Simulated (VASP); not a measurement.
# Gd4Be (Im-3m) in VASP: single point with PBE

Aim: the single point of Gd4Be with PBE.

Everything below comes from runs of VASP 6.6.1. Logs are shortened: lines on timing, memory, paths and dates and some standing lists are left out, and cuts for length are marked.

**1. The cell of the first run**

It takes space group Im-3m (No. 229, cubic). Conventional cell: a = 6.670 Å, b = 6.670 Å, c = 6.670 Å, α = 90.00°, β = 90.00°, γ = 90.00°. Within 3.8 Å of Gd (site symmetry -3m) lie 2 Be at 2.89 Å and 6 Gd at 3.33 Å. Within 3.8 Å of Be (site symmetry m-3m) lie 8 Gd at 2.89 Å.

The cell was generated, and may not be a known phase.

**2. Single point, PBE, collinear spin, ferromagnetic start**

INCAR reads:

```
SYSTEM = Gd4Be
PREC = Accurate ; ENCUT = 520
EDIFF = 1E-7 ; ISMEAR = 0
SIGMA = 0.1 ; LREAL = .FALSE.
LASPH = .TRUE. ; NELM = 150
ALGO = Normal ; ISIF = 2
LWAVE = .FALSE. ; LCHARG = .FALSE.
ISPIN = 2 ; MAGMOM = 7 7 7 7 0
LORBIT = 11 ; LMAXMIX = 6
GGA = PE ; NBANDS = 49
```

KPOINTS reads:

```
regular mesh
0
G
  4 4 4
  0 0 0
```

POSCAR reads:

```
Gd4Be
1.0
   -3.3349219391      3.3349219391      3.3349219391
    3.3349219391     -3.3349219391      3.3349219391
    3.3349219391      3.3349219391     -3.3349219391
Gd Be
4 1
Direct
    0.0000000000      0.0000000000      0.5000000000
    0.0000000000      0.5000000000      0.0000000000
    0.5000000000      0.0000000000      0.0000000000
    0.5000000000      0.5000000000      0.5000000000
    0.0000000000      0.0000000000      0.0000000000
```

Potentials or basis: VASP PAW PBE potentials, release 64 (Gd, Be).

Run with:

```
cat potpaw_PBE.64/Gd/POTCAR potpaw_PBE.64/Be/POTCAR > POTCAR
mpirun -np 1 vasp_std > vasp.out
```

OUTCAR:

```text
SYSTEM = Gd4Be
   PREC = Accurate
   ENCUT = 520
   EDIFF = 1E-7
   ISMEAR = 0
   LREAL = .FALSE.
   LASPH = .TRUE.
   NELM = 150
   ISIF = 2
   ISPIN = 2
   LORBIT = 11
   GGA = PE

 ion  position               nearest neighbor table
   1  0.000  0.000  0.500-   5 2.89   5 2.89   4 3.33   2 3.33   3 3.33   2 3.33   3 3.33   4 3.33

   2  0.000  0.500  0.000-   5 2.89   5 2.89   4 3.33   1 3.33   3 3.33   1 3.33   4 3.33   3 3.33

   3  0.500  0.000  0.000-   5 2.89   5 2.89   4 3.33   1 3.33   4 3.33   2 3.33   1 3.33   2 3.33

   4  0.500  0.500  0.500-   5 2.89   5 2.89   3 3.33   1 3.33   3 3.33   2 3.33   1 3.33   2 3.33

   5  0.000  0.000  0.000-   1 2.89   2 2.89   3 2.89   4 2.89   1 2.89   2 2.89   3 2.89   4 2.89

  LATTYP: Found a body centered cubic cell.
 ALAT       =     6.6698438782

  Lattice vectors:

 A1 = (  -3.3349219391,   3.3349219391,   3.3349219391)
 A2 = (   3.3349219391,  -3.3349219391,   3.3349219391)
 A3 = (   3.3349219391,   3.3349219391,  -3.3349219391)

Analysis of symmetry for initial positions (statically):
=====================================================================
 Subroutine PRICEL returns:
 Original cell was already a primitive cell.

 Routine SETGRP: Setting up the symmetry group for a
 body centered cubic supercell.

 Subroutine GETGRP returns: Found 48 space group operations
 (whereof 48 operations were pure point group operations)
 out of a pool of 48 trial point group operations.

The static configuration has the point symmetry O_h .

Analysis of symmetry for dynamics (positions and initial velocities):
=====================================================================
 Subroutine PRICEL returns:
 Original cell was already a primitive cell.

 Routine SETGRP: Setting up the symmetry group for a
 body centered cubic supercell.

 Subroutine GETGRP returns: Found 48 space group operations
 (whereof 48 operations were pure point group operations)
 out of a pool of 48 trial point group operations.

The dynamic configuration has the point symmetry O_h .

Analysis of structural, dynamic, and magnetic symmetry:
=====================================================================
 Subroutine PRICEL returns:
 Original cell was already a primitive cell.

 Routine SETGRP: Setting up the symmetry group for a
 body centered cubic supercell.

 Subroutine GETGRP returns: Found 48 space group operations
 (whereof 48 operations were pure point group operations)
 out of a pool of 48 trial point group operations.

The overall configuration has the point symmetry O_h .

 Subroutine INISYM returns: Found 48 space group operations
 (whereof 48 operations are pure point group operations),
 and found     1 'primitive' translations

----------------------------------------------------------------------------------------

                                     Primitive cell

  volume of cell :     148.3601

  direct lattice vectors                    reciprocal lattice vectors
    -3.334921939  3.334921939  3.334921939     0.000000000  0.149928547  0.149928547
     3.334921939 -3.334921939  3.334921939     0.149928547  0.000000000  0.149928547
     3.334921939  3.334921939 -3.334921939     0.149928547  0.149928547  0.000000000

  length of vectors
     5.776254238  5.776254238  5.776254238     0.212030984  0.212030984  0.212030984

  position of ions in fractional coordinates (direct lattice)
     0.000000000  0.000000000  0.500000000
     0.000000000  0.500000000  0.000000000
     0.500000000  0.000000000  0.000000000
     0.500000000  0.500000000  0.500000000
     0.000000000  0.000000000  0.000000000

  ion indices of the primitive-cell ions
   primitive index   ion index
                 1           1
                 2           2
                 3           3
                 4           4
                 5           5

----------------------------------------------------------------------------------------

 KPOINTS: regular mesh

Automatic generation of k-mesh.
 Grid dimensions read from file:
 generate k-points for:    4    4    4

 Generating k-lattice:

  Cartesian coordinates                     Fractional coordinates (reciprocal lattice)
     0.000000000  0.037482137  0.037482137     0.250000000  0.000000000  0.000000000
     0.037482137  0.000000000  0.037482137     0.000000000  0.250000000  0.000000000
     0.037482137  0.037482137  0.000000000     0.000000000  0.000000000  0.250000000

  Length of vectors
     0.053007746  0.053007746  0.053007746

  Shift w.r.t. Gamma in fractional coordinates (k-lattice)
     0.000000000  0.000000000  0.000000000

 Subroutine IBZKPT returns following result:
 ===========================================

 Found      8 irreducible k-points:

 Following reciprocal coordinates:
            Coordinates               Weight
  0.000000  0.000000  0.000000      1.000000
  0.250000  0.000000  0.000000     12.000000
  0.500000  0.000000  0.000000      6.000000
  0.250000  0.250000  0.000000     24.000000
  0.250000  0.250000  0.250000      2.000000
 -0.250000  0.250000  0.250000      6.000000
  0.500000  0.500000  0.250000     12.000000
  0.500000  0.500000  0.500000      1.000000
   k-points           NKPTS =      8   k-points in BZ     NKDIM =      8   number of bands    NBANDS=     49
   number of dos      NEDOS =    301   number of ions     NIONS =      5
   total plane-waves  NPLWV = 110592
   dimension x,y,z NGX =    48 NGY =   48 NGZ =   48
   dimension x,y,z NGXF=    96 NGYF=   96 NGZF=   96
   ions per type =               4   1
   NGX,Y,Z   is equivalent  to a cutoff of  13.81, 13.81, 13.81 a.u.
   NGXF,Y,Z  is equivalent  to a cutoff of  27.63, 27.63, 27.63 a.u.
 SYSTEM =  Gd4Be
   PREC   = accura    normal or accurate (medium, high low for compatibility)
   ISTART =      0    job   : 0-new  1-cont  2-samecut
   ICHARG =      2    charge: 1-file 2-atom 10-const
   ISPIN  =      2    spin polarized calculation?
   LNONCOLLINEAR =      F non collinear calculations
   LSORBIT =      F    spin-orbit coupling
   LASPH  =      T    aspherical Exc in radial PAW
   ENCUT  =  520.0 eV  38.22 Ry    6.18 a.u.  10.74 10.74 10.74*2*pi/ulx,y,z
   NELM   =    150;   NELMIN=  2; NELMDL= -5     # of ELM steps
   EDIFF  = 0.1E-06   stopping-criterion for ELM
   LREAL  =      F    real-space projection
   EDIFFG = 0.1E-05   stopping-criterion for IOM
   NSW    =      0    number of steps for IOM
   IBRION =     -1    ionic relax: 0-MD 1-quasi-New 2-CG
   NFREE  =      0    steps in history (QN), initial steepest desc. (CG)
   ISIF   =      2    stress and relaxation
   ISYM   =      2    0-nonsym 1-usesym 2-fastsym
   POTIM  = 0.5000    time-step for ionic-motion
   TEBEG  =    0.0;   TEEND  =   0.0 temperature during run
   PSTRESS=    0.0 pullay stress
   NELECT =      74.0000    total number of electrons
   NUPDOWN=      -1.0000    fix difference up-down
   EMIN   =  10.00;   EMAX   =-10.00  energy-range for DOS
   EFERMI =   0.00;   METHOD = LEGACY
   ISMEAR =     0;   SIGMA  =   0.10  broadening in eV -4-tet -1-fermi 0-gaus
   EFERMI_NEDOS =   21; number of points for ismear=-14 and -15
   IALGO  =     38    algorithm
   IMIX   =      4    mixing-type and parameters
     AMIX     =   0.40;   BMIX     =  1.00
     AMIX_MAG =   1.60;   BMIX_MAG =  1.00
  volume/ion in A,a.u.               =      29.67       200.24
  Fermi-wavevector in a.u.,A,eV,Ry     =   1.298314  2.453458 22.934241  1.685619
  Thomas-Fermi vector in A             =   2.429650
   LORBIT       =     11    0 simple, 1 ext, 2 COOP (PROOUT), +10 PAW based schemes
   GGA     = PE    functional components
   LHFCALC =     F    Hartree Fock is set to
   AEXX    =    0.0000 exact exchange contribution
   IVDW    =     0    specifies the selected vdW correction
   LEPSILON=     F    determine dielectric tensor
   LRPA    =     F    only Hartree local field effects (RPA)
 spin polarized calculation
 Gauss-broadening in eV      SIGMA  =   0.10
  energy-cutoff  :      520.00
  volume of cell :      148.36
 maximum number of plane-waves:      4028
 NGX is ok and might be reduce to    48

 number of electron      74.0000016 magnetization      23.9463832

 Free energy of the ion-electron system (eV)
  ---------------------------------------------------
  ext. energy  EPLUGINS =         0.00000000
  ---------------------------------------------------
  free energy    TOTEN  =       -47.08104672 eV

  energy without entropy =      -47.04284974  energy(sigma->0) =      -47.06194823

 E-fermi :   3.0377     XC(G=0):  -9.7167

 val. band max:        3.0242230301   @ k =   0.2500   0.2500   0.0000
 cond. band min:       3.0568797788   @ k =   0.5000   0.0000   0.0000
 fundamental gap:      0.0326567487
 Fermi energy:         3.0377490641

 spin component 1

 k-point     1 :       0.0000    0.0000    0.0000
  band No.  band energies     occupation
      1     -42.2434      1.00000
      2     -42.1358      1.00000
      3     -42.1358      1.00000
      4     -42.1358      1.00000
      5     -19.9671      1.00000
      6     -19.9671      1.00000
[... 41 lines left out ...]
     48       1.1044      1.00000
     49       2.2885      1.00000

 k-point     2 :       0.2500    0.0000    0.0000
  band No.  band energies     occupation
      1     -42.2276      1.00000
      2     -42.1515      1.00000
      3     -42.1361      1.00000
      4     -42.1361      1.00000
      5     -19.9524      1.00000
      6     -19.9521      1.00000
[... 41 lines left out ...]
     48       1.4317      1.00000
     49       2.3144      1.00000

 k-point     3 :       0.5000    0.0000    0.0000
  band No.  band energies     occupation
      1     -42.1895      1.00000
      2     -42.1895      1.00000
      3     -42.1364      1.00000
      4     -42.1363      1.00000
      5     -19.9507      1.00000
      6     -19.9505      1.00000
[... 249 lines left out ...]
     48       1.7687      1.00000
     49       1.9021      1.00000

 k-point     8 :       0.5000    0.5000    0.5000
  band No.  band energies     occupation
      1     -42.1889      1.00000
      2     -42.1889      1.00000
      3     -42.1889      1.00000
      4     -42.0840      1.00000
      5     -20.0683      1.00000
      6     -20.0683      1.00000
[... 41 lines left out ...]
     48       1.0674      1.00000
     49       2.0562      1.00000
 Fermi energy:         3.0377490641

 spin component 2

 k-point     1 :       0.0000    0.0000    0.0000
  band No.  band energies     occupation
      1     -39.3602      1.00000
      2     -39.2202      1.00000
      3     -39.2202      1.00000
      4     -39.2202      1.00000
      5     -18.1721      1.00000
      6     -18.1721      1.00000
[... 41 lines left out ...]
     48       3.7984      0.00000
     49       3.8069      0.00000

 k-point     2 :       0.2500    0.0000    0.0000
  band No.  band energies     occupation
      1     -39.3396      1.00000
      2     -39.2407      1.00000
      3     -39.2207      1.00000
      4     -39.2206      1.00000
      5     -18.1497      1.00000
      6     -18.1486      1.00000
[... 41 lines left out ...]
     48       3.7640      0.00000
     49       3.7721      0.00000

 k-point     3 :       0.5000    0.0000    0.0000
  band No.  band energies     occupation
      1     -39.2901      1.00000
      2     -39.2901      1.00000
      3     -39.2211      1.00000
      4     -39.2211      1.00000
      5     -18.1446      1.00000
      6     -18.1445      1.00000
[... 249 lines left out ...]
     48       3.7609      0.00000
     49       3.7676      0.00000

 k-point     8 :       0.5000    0.5000    0.5000
  band No.  band energies     occupation
      1     -39.2892      1.00000
      2     -39.2892      1.00000
      3     -39.2892      1.00000
      4     -39.1532      1.00000
      5     -18.3087      1.00000
      6     -18.3087      1.00000
[... 41 lines left out ...]
     48       3.7656      0.00000
     49       3.7656      0.00000

------------------------ aborting loop because EDIFF is reached ----------------------------------------

  FORCE on cell =-STRESS in cart. coord.  units (eV):
  Direction    XX          YY          ZZ          XY          YZ          ZX
  --------------------------------------------------------------------------------------
  -------------------------------------------------------------------------------------
  Total        1.4175817      1.4175817      1.4175817     -0.0000000      0.0000000      0.0000000
  in kB       15.3088179     15.3088179     15.3088179     -0.0000000      0.0000000      0.0000000
  external PRESSURE =      15.3088179 kB  Pullay stress =       0.0000000 kB

 VOLUME and BASIS-vectors are now :
 -----------------------------------------------------------------------------
  energy-cutoff  :      520.00
  volume of cell :      148.36
      direct lattice vectors                 reciprocal lattice vectors
    -3.334921939  3.334921939  3.334921939     0.000000000  0.149928547  0.149928547
     3.334921939 -3.334921939  3.334921939     0.149928547  0.000000000  0.149928547
     3.334921939  3.334921939 -3.334921939     0.149928547  0.149928547  0.000000000

 POSITION                                       TOTAL-FORCE (eV/Angst)
 -----------------------------------------------------------------------------------
      1.66746      1.66746     -1.66746        -0.000000     -0.000000      0.000000
      1.66746     -1.66746      1.66746         0.000000      0.000000     -0.000000
     -1.66746      1.66746      1.66746        -0.000000      0.000000      0.000000
      1.66746      1.66746      1.66746         0.000000     -0.000000      0.000000
      0.00000      0.00000      0.00000         0.000000      0.000000     -0.000000
 -----------------------------------------------------------------------------------
    total drift:                                0.000000      0.000000     -0.000000

  FREE ENERGIE OF THE ION-ELECTRON SYSTEM (eV)
  ---------------------------------------------------
  free  energy   TOTEN  =       -47.0810467214 eV

  energy  without entropy=      -47.0428497394  energy(sigma->0) =      -47.06194823

 total charge

# of ion       s       p       d       f       tot
--------------------------------------------------
    1        2.066   5.564   0.548   7.092  15.270
    2        2.066   5.564   0.548   7.092  15.270
    3        2.066   5.564   0.548   7.092  15.270
    4        2.066   5.564   0.548   7.092  15.270
    5        0.488   0.536   0.000   0.000   1.024
--------------------------------------------------
tot          8.751  22.793   2.192  28.366  62.102

 magnetization (x)

# of ion       s       p       d       f       tot
--------------------------------------------------
    1       -0.007  -0.094  -0.184   6.688   6.402
    2       -0.007  -0.094  -0.184   6.688   6.402
    3       -0.007  -0.094  -0.184   6.688   6.402
    4       -0.007  -0.094  -0.184   6.688   6.402
    5       -0.023  -0.132   0.000   0.000  -0.156
--------------------------------------------------
tot         -0.052  -0.510  -0.735  26.751  25.454
```

It took 12 min on 1 thread of Intel Xeon 6975P-C (Granite Rapids), shared host; peak memory 0.45 GiB.

Results:

| Item | Value |
| --- | --- |
| Free energy | -47.0810 eV |
| Pressure | 1.5 GPa |
| Net moment | 23.95 μB per cell |
| Site moments | Gd +6.40; Be -0.16 μB |
| Valence electrons inside the program's atomic spheres | Gd 15.27; Be 1.02 |

Caveat: the highest band isn't always empty, so the run may have too few bands; spin-orbit coupling is left out, which moves the levels of the heavy elements; semilocal functionals describe open f shells poorly, which spoils levels, moments and volumes.

Refining the calculation:

There is a warning in the output of the VASP run above:

```
Your highest band is occupied at some k-points! Unless you are
performing a calculation for an insulator or semiconductor, without
unoccupied bands, you have included TOO FEW BANDS!! Please increase
the parameter NBANDS in file INCAR to ensure that the highest band
is unoccupied at all k-points. It is always recommended to include
a few unoccupied bands to accelerate the convergence of
molecular-dynamics runs (even for insulators or semiconductors),
since the presence of unoccupied bands improves wavefunction
prediction and helps to suppress 'band-crossings'.
```

With 49 bands the highest one wasn't always empty. A run without an empty band can't tell whether further states should be occupied, and if they should, its results are off.

So the calculation was run again with this line in the INCAR, all else as before:

```
NBANDS = 69
```

The warning no longer appears.

|  | first run | second run |
| --- | --- | --- |
| energy per atom, σ → 0 (eV) | -9.4124 | -9.7052 |
| pressure (GPa) | 1.53 | 0.40 |
| size of the cell's net moment (μB) | 23.95 | 30.86 |

With the change the energy per atom falls by 0.2928 eV and the net moment rises by 6.91 μB. The two runs also end with different moments, so these changes may include one of magnetic state.

Both runs used VASP 6.6.1, the later one in a build with local bug fixes that don't change this comparison. The second took 13 min on one core of an Intel Xeon 6975P-C, on a shared host.
